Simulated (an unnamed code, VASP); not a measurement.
# TePtS in two plane-wave programs, part 2 of 3

Wanted: the spread between two codes on one cell, functional and k mesh. The cell is taken from a series of runs on this material, whose earlier steps may have relaxed, scaled, displaced or heated it; both programs get it as it stands.

VASP 6.6.1 and the unnamed code.

So far: The structure; VASP: zone-centre phonons, PBE, pair 1.

### Step 3. The unnamed code: zone-centre phonons, PBE, pair 1

Level of this step: the unnamed code beside VASP: Kohn-Sham DFT, plane waves, PBE (unnamed code).

The unnamed code runs on its PAW soft_1 files.

The same cell, functional and mesh now go to the unnamed code, which takes its cutoff from its data sets.

Contents of input.yaml:

```yaml
crystal:
  lattice:
    - [3.8106982977, 0.0, 0.0]
    - [-1.9053491489, 3.3331631473, 0.0]
    - [0.0, 0.0, 30.0]
  atoms:
    - { symbol: Pt, position: [-0.0002731461, -0.0005462922, 0.3349163905] }
    - { symbol: S, position: [0.3325467166, 0.6650934333, 0.3742279862] }
    - { symbol: Te, position: [0.6677264295, 0.3354528589, 0.28752229] }
  periodic: [true, true, false]
kpoints:
  mp_grid: { grid: [9, 9, 1] }
hamiltonian:
  xc: pbe
  pseudopotentials: { kind: paw, paw: { folder: soft_1 } }
scf:
  occupations: { method: fixed }
output:
  eigenvalues: true
phonons:
  method: dfpt
```

On the command line:

```bash
$ dft run input.yaml --threads 4 --pin off --max-ram 16384MiB --backend cpu --events-out ev --progress --plain --runs-dir out
```

Numbers of over 12 decimals in the logs are rounded to 6 here.

The log of the run:

```text
zone centre: on kpoints.mp_grid the ground state, and the responses unless they are solved on pairs of k-points, stand on 25 of the mesh's 81 k-points, reduced under 2 symmetry operations, with k and −k counted as one. Each operation leaves every solved displacement unchanged or reverses it
Engine: dft, aarch64-unknown-linux-gnu
Pseudopotentials: kind: paw
Pseudopotential: Pt, paw, valence charge 18, recommended cutoff 420 eV (normal), soft_1/Pt.paw
Pseudopotential: S, paw, valence charge 6, recommended cutoff 420 eV (normal), soft_1/S.paw
Pseudopotential: Te, paw, valence charge 16, recommended cutoff 420 eV (normal), soft_1/Te.paw
Functional definition: PBE
  parameter kappa = 0.804
  parameter beta = 0.066725
  exchange = pbe_x(kappa = kappa, mu = beta*pi^2/3)
  correlation = pbe_c(beta = beta)
Crystal: 3 atoms, lattice volume = 381.050 Å³
Basis set: ecut = 420 eV, 7457 PW (Γ), exchange–correlation on 54×54×432 points (8 copies of the dense FFT grid, shifted against one another)
Bands: 24, of which v1, the nominal top of the filled ones, is band 20 counted from 1 (19 counted from 0)
Symmetry: 2 space group operations
k-points: 25 of 81 (time reversal used)
Non-local potential: Pt, projectors of the file, l = 0: 3, l = 1: 2, l = 2: 2, l = 3: 1
Non-local potential: S, projectors of the file, l = 0: 2, l = 1: 2, l = 2: 1
Non-local potential: Te, projectors of the file, l = 0: 2, l = 1: 2, l = 2: 2, l = 3: 1
PAW form: soft (Blöchl's): semilocal exchange-correlation on the pseudo side does not see the compensation charge
PAW one-centre angular grid: Pt, 590 points (default); XC on 64 Gauss nodes
PAW one-centre angular grid: S, 110 points (default); XC on 64 Gauss nodes
PAW one-centre angular grid: Te, 590 points (default); XC on 64 Gauss nodes
Initial density: superposition of atomic densities (neutral atoms: chi_scale 0, normalization atom)
Initial wavefunctions: pseudopotential atomic-orbital guess
Functional: x = pbe(κ = 0.804, μ = 0.219515), c = pbe(β = 0.066725)
SCF iter   1: F=—  HF=-20408.654506 eV  |F-HF|=—  |Δ(HF+E_count)|=         —  Δρ=3.19e-2  dr2=5.91e0  ethr=3.10e-3  ⟨swp⟩=8.0  Hψ=3299  notcnv=0  defer=50
preconditioner: auto → none  [insulator: Δε(μ)=1.485 eV  Ē_g=8.318 eV  n_scr=16 (ndim 8)  ℏωp=8.9 eV  f_vac=0.780  ε∞_Penn≈2.2]
SCF iter   2: F=—  HF=-20412.808005 eV  |F-HF|=—  |Δ(HF+E_count)|=    4.15e0  Δρ=4.99e-2  dr2=6.25e1  ethr=3.10e-3  ⟨swp⟩=6.2  Hψ=2076  notcnv=0  defer=49  recentre
SCF iter   3: F=—  HF=-20408.218490 eV  |F-HF|=—  |Δ(HF+E_count)|=    4.59e0  Δρ=1.72e-2  dr2=5.30e0  ethr=3.10e-3  ⟨swp⟩=6.1  Hψ=2107  notcnv=0  defer=50
SCF iter   4: F=—  HF=-20407.693006 eV  |F-HF|=—  |Δ(HF+E_count)|=   5.25e-1  Δρ=1.12e-2  dr2=4.16e-1  ethr=3.10e-3  ⟨swp⟩=4.2  Hψ=1143  notcnv=0  defer=50
SCF iter   5: F=—  HF=-20407.716547 eV  |F-HF|=—  |Δ(HF+E_count)|=   2.35e-2  Δρ=5.69e-3  dr2=8.34e-1  ethr=1.04e-3  ⟨swp⟩=4.4  Hψ=1305  notcnv=0  defer=50
SCF iter   6: F=—  HF=-20407.652281 eV  |F-HF|=—  |Δ(HF+E_count)|=   6.43e-2  Δρ=2.08e-3  dr2=8.92e-2  ethr=1.04e-3  ⟨swp⟩=2.8  Hψ=857  notcnv=0  defer=50
SCF iter   7: F=—  HF=-20407.649619 eV  |F-HF|=—  |Δ(HF+E_count)|=   2.66e-3  Δρ=9.67e-4  dr2=2.62e-2  ethr=2.23e-4  ⟨swp⟩=2.2  Hψ=876  notcnv=0  defer=50
SCF iter   8: F=—  HF=-20407.647724 eV  |F-HF|=—  |Δ(HF+E_count)|=   1.90e-3  Δρ=3.88e-4  dr2=2.90e-3  ethr=6.55e-5  ⟨swp⟩=3.0  Hψ=826  notcnv=0  defer=50
SCF iter   9: F=—  HF=-20407.647714 eV  |F-HF|=—  |Δ(HF+E_count)|=   1.01e-5  Δρ=1.20e-4  dr2=2.46e-4  ethr=7.24e-6  ⟨swp⟩=3.2  Hψ=1129  notcnv=0  defer=50
SCF iter  10: F=—  HF=-20407.647702 eV  |F-HF|=—  |Δ(HF+E_count)|=   1.17e-5  Δρ=4.82e-5  dr2=3.11e-5  ethr=6.14e-7  ⟨swp⟩=2.8  Hψ=1122  notcnv=0  defer=50
SCF iter  11: F=—  HF=-20407.647702 eV  |F-HF|=—  |Δ(HF+E_count)|=   2.61e-7  Δρ=1.93e-5  dr2=2.21e-6  ethr=7.76e-8  ⟨swp⟩=2.9  Hψ=1004  notcnv=0  defer=50
SCF iter  12: F=—  HF=-20407.647808 eV  |F-HF|=—  |Δ(HF+E_count)|=   1.06e-4  Δρ=7.92e-6  dr2=2.17e-6  ethr=5.52e-9  ⟨swp⟩=3.4  Hψ=1354  notcnv=0  defer=49
SCF iter  13: F=—  HF=-20407.647808 eV  |F-HF|=—  |Δ(HF+E_count)|=   1.60e-7  Δρ=4.57e-6  dr2=2.80e-7  ethr=5.42e-9  ⟨swp⟩=2.4  Hψ=835  notcnv=0  defer=49
SCF iter  14: F=—  HF=-20407.647808 eV  |F-HF|=—  |Δ(HF+E_count)|=   3.74e-8  Δρ=1.78e-6  dr2=2.72e-8  ethr=6.99e-10  ⟨swp⟩=2.5  Hψ=880  notcnv=0  defer=49
SCF iter  15: F=—  HF=-20407.647808 eV  |F-HF|=—  |Δ(HF+E_count)|=  3.89e-10  Δρ=5.89e-7  dr2=1.88e-9  ethr=6.79e-11  ⟨swp⟩=3.3  Hψ=1319  notcnv=0  defer=49
SCF iter  16: F=—  HF=-20407.647808 eV  |F-HF|=—  |Δ(HF+E_count)|=  3.57e-10  Δρ=1.48e-7  dr2=1.89e-10  ethr=4.70e-12  ⟨swp⟩=3.1  Hψ=1284  notcnv=0  defer=49
SCF iter  17: F=-20407.647808 eV  HF=-20407.647808 eV  |F-HF|=7.28e-12  |Δ(HF+E_count)|=  4.37e-11  Δρ=6.08e-8  dr2=1.07e-11  ethr=1.00e-12  ⟨swp⟩=24.7  Hψ=6514  notcnv=0
SCF 1 converged in 17 iterations: F = -20407.647808 eV  dr2 = 1.07e-11
  greatest PAW one-centre occupation: 1.000 electrons in one spin orbital (limit 2), on the Pt atom at site 0 (counted from 0), in its partial waves of l = 0
DFPT response loops at Γ: preconditioner auto → none (the input reference at scf.mixing.eps_inf says where Resta's filter doesn't serve); β = 0.50; Broyden in place of MSR1
SCF converged after 17 iterations
Free energy (F): -20407.647808 eV
Harris-Foulkes:  -20407.647808 eV  (|F-HF|=7.28e-12)
Internal energy: -20407.647808 eV  (E = F + TS)
E sigma→0 (E₀):  -20407.647808 eV
Fermi energy:    -5.505694 eV
--- Per-component energies (eV) ---
  E_band       = -1205.059638
  E_kinetic    = 871.673001
  E_local      = -75443.297470  (includes V_loc(G=0)·N_el)
  E_nonlocal   = 303.312589
  E_hartree    = 37120.367265
  E_xc         = -442.421150
  E_vxc        = -454.276424  (∫ρ·V_xc dr)
  E_paw        = -14763.470157  (= ΣΔE_a)
  E_vpaw       = -723.207036  (= ΣTr[D̂ρ^β])
  E_aug_tail   = 0.001191  (compensation charges beyond the density's cutoff)
  E_ewald      = 31946.186924
  E_smearing   = -0.000000  (= −TS)
  E_closure    = -0.000000  (closes the sum)
  Σ components = -20407.647808   (vs F -20407.647808, Δ=0.00e0)
--- Band table (eV; the first three rows and the last of 25) ---
  k-point 0: bands = [... 16 lower, -7.1506, -5.9675, -5.6910, -5.6272, -2.7497 (-2.7497°), -2.7356 (-2.7356°), -1.6416, -0.6078]
  k-point 1: bands = [... 16 lower, -7.3671, -6.1296, -5.6724, -5.6164, -3.5341, -2.9297, -1.3432, -0.3111]
  k-point 2: bands = [... 16 lower, -7.8262, -6.3630, -5.9661, -5.6225, -4.4210, -3.1600, -0.7295, -0.3443]
  k-point 24: bands = [... 16 lower, -7.9914, -7.2722, -7.0775, -5.8930, -4.3748, -3.5979, -0.3203, 0.5294]
  ° read free of the cell's end (the report's vacuum.weakly_bound_levels)
--- Phonons (Γ-DFPT): 9 representative perturbations + reference, on 25 of 81 k-points (Σ response iterations 42) ---
  k mesh reduced under 2 symmetry operations, with k and −k counted as one. Each operation leaves every solved displacement unchanged or reverses it
  ASR residual: 5.617e-5 → 0.000e0 eV/Å²; symmetrization residual: 1.554e-5 eV/Å²
  ASR residual per site (eV/Å²): 8.35e-6 5.62e-5 3.62e-5
  Γ frequencies (cm⁻¹): 0.00 0.00 0.00 166.66 167.11 177.76 234.92 239.45 283.10
  non-analytic LO–TO correction: not included (Born effective charges unavailable; polar crystals: no LO–TO splitting at Γ)
```

It took 82 s on 4 threads of Arm Neoverse V1, shared host; peak memory 1.3 GiB.

### Step 4. Side by side

Known differences besides the potentials themselves: fixed occupations in the unnamed code, narrow Gaussian smearing in VASP; the unnamed code cuts the interaction across the vacuum, VASP repeats the sheet with a dipole correction (LDIPOL); the data sets hold 40 valence electrons in the unnamed code (on its PAW soft_1 files) and 22 in VASP; the cutoff is 420 eV in the unnamed code and 500 eV in VASP. Total energies have different zeros and are not compared.

Both answers:

| quantity | unnamed code | VASP | difference |
| --- | --- | --- | --- |
| optical mode 1 (cm⁻¹) | 166.7 | 166.2 | +0.28 % |
| optical mode 2 (cm⁻¹) | 167.1 | 166.7 | +0.27 % |
| optical mode 3 (cm⁻¹) | 177.8 | 177.2 | +0.34 % |
| optical mode 4 (cm⁻¹) | 234.9 | 233.9 | +0.44 % |
| optical mode 5 (cm⁻¹) | 239.4 | 238.5 | +0.39 % |
| optical mode 6 (cm⁻¹) | 283.1 | 284.2 | -0.38 % |

Modes are paired by rising frequency, not by their patterns, so a pair may set unlike modes beside each other; they are those without the splitting of longitudinal modes. Where the cell holds vacuum, a pressure given here is an average over it and none of the material.

### Step 5. VASP: zone-centre phonons, PBE, pair 2

Second derivatives magnify differences that forces hide, and they need a tight electronic threshold.

Contents of INCAR:

```
SYSTEM = TePtS
PREC = Accurate
ENCUT = 500
EDIFF = 1E-08
NELM = 120
ISMEAR = 0
SIGMA = 0.01
LREAL = .FALSE.
ALGO = Normal
GGA = PE
NBANDS = 17
LASPH = .TRUE.
LORBIT = 11
LWAVE = .FALSE.
LCHARG = .FALSE.
ISIF = 2
LDIPOL = .TRUE.
IDIPOL = 3
DIPOL = 0.5 0.5 0.332
LVHAR = .TRUE.
IBRION = 8
GGA_COMPAT = .FALSE.
EFERMI = MIDGAP
NELMDL = -8
KPAR = 2
```

Contents of POSCAR:

```
TePtS
1.0
    3.8488052807      0.0000000000      0.0000000000
   -1.9244026404      3.3331631473      0.0000000000
    0.0000000000      0.0000000000     30.0000000000
Pt S Te
1 1 1
Direct
    0.0000000000      0.0000000000      0.3348614699
    0.3333333333      0.6666666667      0.3738950719
    0.6666666667      0.3333333333      0.2879101248
```

Contents of KPOINTS:

```
Automatic mesh
0
Gamma
9 9 1
0 0 0
```

The projector-augmented-wave data sets are Pt, S and Te (PBE family, release 64).

On the command line:

```bash
$ mpirun -np 2 vasp_std
```

The log of the run:

```text
[... set-up lines as in an earlier step ...]
 entering main loop
       N       E                     dE             d eps       ncg     rms          rms(c)
DAV:   1     0.168921929468E+03    0.16892E+03   -0.65171E+03   408   0.866E+02
DAV:   2     0.411596672784E+01   -0.16481E+03   -0.15698E+03   720   0.152E+02
DAV:   3    -0.148878997503E+02   -0.19004E+02   -0.18888E+02   520   0.661E+01
DAV:   4    -0.152356712773E+02   -0.34777E+00   -0.34703E+00   518   0.110E+01
[...]
DAV:  30    -0.141921192730E+02   -0.11393E-07    0.25715E-10   404   0.258E-05    0.115E-05
DAV:  31    -0.141921192856E+02   -0.12597E-07    0.22078E-10   364   0.265E-05    0.164E-05
DAV:  32    -0.141921192869E+02   -0.12496E-08    0.31920E-10   444   0.892E-06
   1 F= -.14192119E+02 E0= -.14192119E+02  d E =0.000000E+00
 Linear response reoptimize wavefunctions to high precision
DAV:   1    -0.141921192909E+02   -0.40936E-08    0.29392E-10   321   0.126E-05
DAV:   2    -0.141921192908E+02    0.17008E-09    0.31253E-10   463   0.337E-06
[...]
RMM:   8    -0.404325681845E-01    0.86750E-07    0.36794E-08  2540   0.313E-04    0.254E-04
RMM:   9    -0.404325210955E-01    0.47089E-07    0.77965E-09  2514   0.122E-04    0.102E-04
RMM:  10    -0.404325127990E-01    0.82965E-08   -0.31291E-09  2494   0.703E-05    0.184E-05
 first order change of Fermi-energy   0.21405E-03
 force on displaced ion       3 direction 1 :  -8.329  -0.000  -0.000
 Linear response progress:
  Degree of freedom:   6/  6
       N       E                     dE             d eps       ncg     rms          rms(c)
RMM:   1    -0.778681755565E-01   -0.77868E-01    0.24455E-02  1101   0.116E+00
RMM:   2    -0.739399227490E-01    0.39283E-02   -0.28172E-03   728   0.317E-01    0.230E-01
RMM:   3    -0.720313737317E-01    0.19085E-02   -0.12934E-02   761   0.416E-01    0.222E-01
RMM:   4    -0.700682392527E-01    0.19631E-02   -0.15126E-03   715   0.173E-01    0.864E-02
[...]
RMM:  24    -0.703150222246E-01   -0.41618E-07    0.59015E-09   656   0.360E-06    0.390E-07
RMM:  25    -0.703150398033E-01   -0.17579E-07    0.52026E-09   536   0.242E-06    0.186E-07
RMM:  26    -0.703150438130E-01   -0.40097E-08    0.22399E-09   520   0.215E-06    0.117E-07
 first order change of Fermi-energy   0.15130E+00
 force on displaced ion       3 direction 3 :  -0.000   0.000  -9.672
 Linear response finished
```

OUTCAR, selected parts (step 5):

```text
  Total       -0.7682993     -0.7682993     -0.0915714      0.0000000      0.0000000     -0.0000000
  in kB       -3.1984331     -3.1984331     -0.3812120      0.0000000      0.0000000     -0.0000000
  external PRESSURE =      -2.2593594 kB  Pullay stress =       0.0000000 kB

 POSITION                                       TOTAL-FORCE (eV/Angst)
 -----------------------------------------------------------------------------------
      0.00000      0.00000     10.04584         0.000000      0.000000     -0.001018
     -0.00000      2.22211     11.21685        -0.000000      0.000000     -0.027683
      1.92440      1.11105      8.63730         0.000000     -0.000000      0.028701
 -----------------------------------------------------------------------------------
    total drift:                                0.000000     -0.000000     -0.000129

[... 2 further parts left out ...]
```

### Step 6. The unnamed code: zone-centre phonons, PBE, pair 2

The same cell, functional and mesh now go to the unnamed code, which takes its cutoff from its data sets.

The cell is taken from a series of runs on this material, whose earlier steps may have relaxed, scaled, displaced or heated it; both programs get it as it stands.

input.yaml, the sections that differ from step 3:

```yaml
crystal:
  lattice:
    - [3.8488052807, 0.0, 0.0]
    - [-1.9244026404, 3.3331631473, 0.0]
    - [0.0, 0.0, 30.0]
  atoms:
    - { symbol: Pt, position: [0.0, 0.0, 0.3348614699] }
    - { symbol: S, position: [0.3333333333, 0.6666666667, 0.3738950719] }
    - { symbol: Te, position: [0.6666666667, 0.3333333333, 0.2879101248] }
  periodic: [true, true, false]
# kpoints, hamiltonian, scf, output, phonons: as in step 3
```

On the command line:

```bash
$ dft run input.yaml --threads 4 --pin off --max-ram 16384MiB --backend cpu --events-out ev --progress --plain --runs-dir out
```

The log of the run:

```text
[...]
Crystal: 3 atoms, lattice volume = 384.861 Å³
Basis set: ecut = 420 eV, 7553 PW (Γ), exchange–correlation on 54×54×432 points (8 copies of the dense FFT grid, shifted against one another)
Bands: 24, of which v1, the nominal top of the filled ones, is band 20 counted from 1 (19 counted from 0)
Symmetry: 6 space group operations
k-points: 25 of 81 (irreducible under 2 space group operations, time reversal used)
[...]
k-point 2: bands = [... 16 lower, -7.8012, -6.3550, -6.0393, -5.5924, -4.4344, -3.2031, -0.7273, -0.4164]
  k-point 24: bands = [... 16 lower, -8.0385, -7.2462, -7.0777, -5.9069, -4.3569, -3.6544, -0.3147, 0.5136]
[...]
ASR residual: 8.971e-5 → 0.000e0 eV/Å²; symmetrization residual: 2.273e-5 eV/Å²
  ASR residual per site (eV/Å²): 8.08e-5 3.53e-5 8.97e-5
  Γ frequencies (cm⁻¹): 0.00 0.00 0.00 166.50 166.50 177.57 233.57 233.57 280.84
[...]
[key lines of the parts left out:]
SCF converged after 16 iterations
Free energy (F): -20407.643983 eV
Fermi energy:    -5.520988 eV
```

Run time: 58 s. Hardware: 4 threads of Arm Neoverse V1, shared host; peak memory 1.3 GiB.

### Step 7. Differences

What differs besides the data sets and the points named for the pairs above, as far as they apply: the data sets hold 40 valence electrons in the unnamed code (on its PAW soft_1 files) and 22 in VASP. Total energies have different zeros and are not compared.

Compared:

| quantity | unnamed code | VASP | difference |
| --- | --- | --- | --- |
| optical mode 1 to 2 (cm⁻¹) | 166.5 | 166.0 | +0.28 % |
| optical mode 3 (cm⁻¹) | 177.6 | 177.0 | +0.30 % |
| optical mode 4 to 5 (cm⁻¹) | 233.6 | 232.6 | +0.40 % |
| optical mode 6 (cm⁻¹) | 280.8 | 282.0 | -0.40 % |

Modes are paired by rising frequency, not by their patterns, so a pair may set unlike modes beside each other; they are those without the splitting of longitudinal modes. Where the cell holds vacuum, a pressure given here is an average over it and none of the material.

### Rerun: the dipole correction in a response run

The input of VASP's phonon run in step 5 combines linear response (IBRION = 8) with the dipole correction (LDIPOL). VASP doesn't warn of that, but in this version the combination can spoil the modes that move atoms along the normal.

The rerun leaves the dipole correction out. Changes to INCAR:

```diff
-LDIPOL = .TRUE.
-IDIPOL = 3
-DIPOL = 0.5 0.5 0.332
-LVHAR = .TRUE.
```

VASP rounds the bands to 20 for these ranks. Before and after:

| run | LDIPOL |
| --- | --- |
| first run | on |
| rerun | off |
| finite displacements | on |

The modes in cm⁻¹, with imaginary ones negative and each column sorted, so that a row need not be the same vibration throughout:

| no. | first run | rerun | finite displacements | unnamed code, unchanged |
| --- | --- | --- | --- | --- |
| 1 | -3.8 | -0.1 | -0.1 | 0.0 |
| 2 | -0.1 | -0.1 | -0.1 | 0.0 |
| 3 | -0.1 | 0.0 | 0.0 | 0.0 |
| 4 | 166.0 | 166.1 | 166.0 | 166.5 |
| 5 | 166.0 | 166.1 | 166.0 | 166.5 |
| 6 | 177.0 | 177.7 | 177.5 | 177.6 |
| 7 | 232.6 | 232.7 | 232.6 | 233.6 |
| 8 | 232.6 | 232.7 | 232.6 | 233.6 |
| 9 | 282.0 | 280.6 | 280.7 | 280.8 |

Finite displacements (IBRION = 6) are an independent check, and do work with the dipole correction. Row by row, the rerun and that check differ by at most 0.2 cm⁻¹. The first run was on 2 MPI ranks of Intel Xeon Platinum 8259CL at 2.50GHz (Skylake/Cascade Lake), shared host. The new runs used another build of VASP 6.6.1, on 8 MPI ranks of AMD EPYC (Zen 4) in a virtual machine, shared host.

Other runs of this study shared this setting, and were rerun too (modes are numbered from the lowest):

| run | quantity | first | rerun |
| --- | --- | --- | --- |
| PBE phonon run, first cell vector 3.811 Å | mode 1 (cm⁻¹) | -4.0 | -0.1 |
|  | mode 9 (cm⁻¹) | 284.2 | 282.8 |

Row by row, the first run and the rerun differ by at most 3.8 cm⁻¹. Row by row, the rerun and the unnamed code differ by at most 1.0 cm⁻¹. The other numbers above are still those of the first settings.

(Part 2 of 3 ends here.)

[Lines on the potential files, build, host, timing and source positions are cut from VASP's logs without a mark.]

[Logs are printed without paths, hosts, clocks, repeated set-up lines and the standing remarks that a program may print on its own settings, such as how far it seeks lower states.]

[Hosts, paths, dates, database ids (printed as entryN), source tags and the programs' standing remarks are cut or masked in the printed files.]

[VASP runs that did not converge can be left out without a line of their own.]
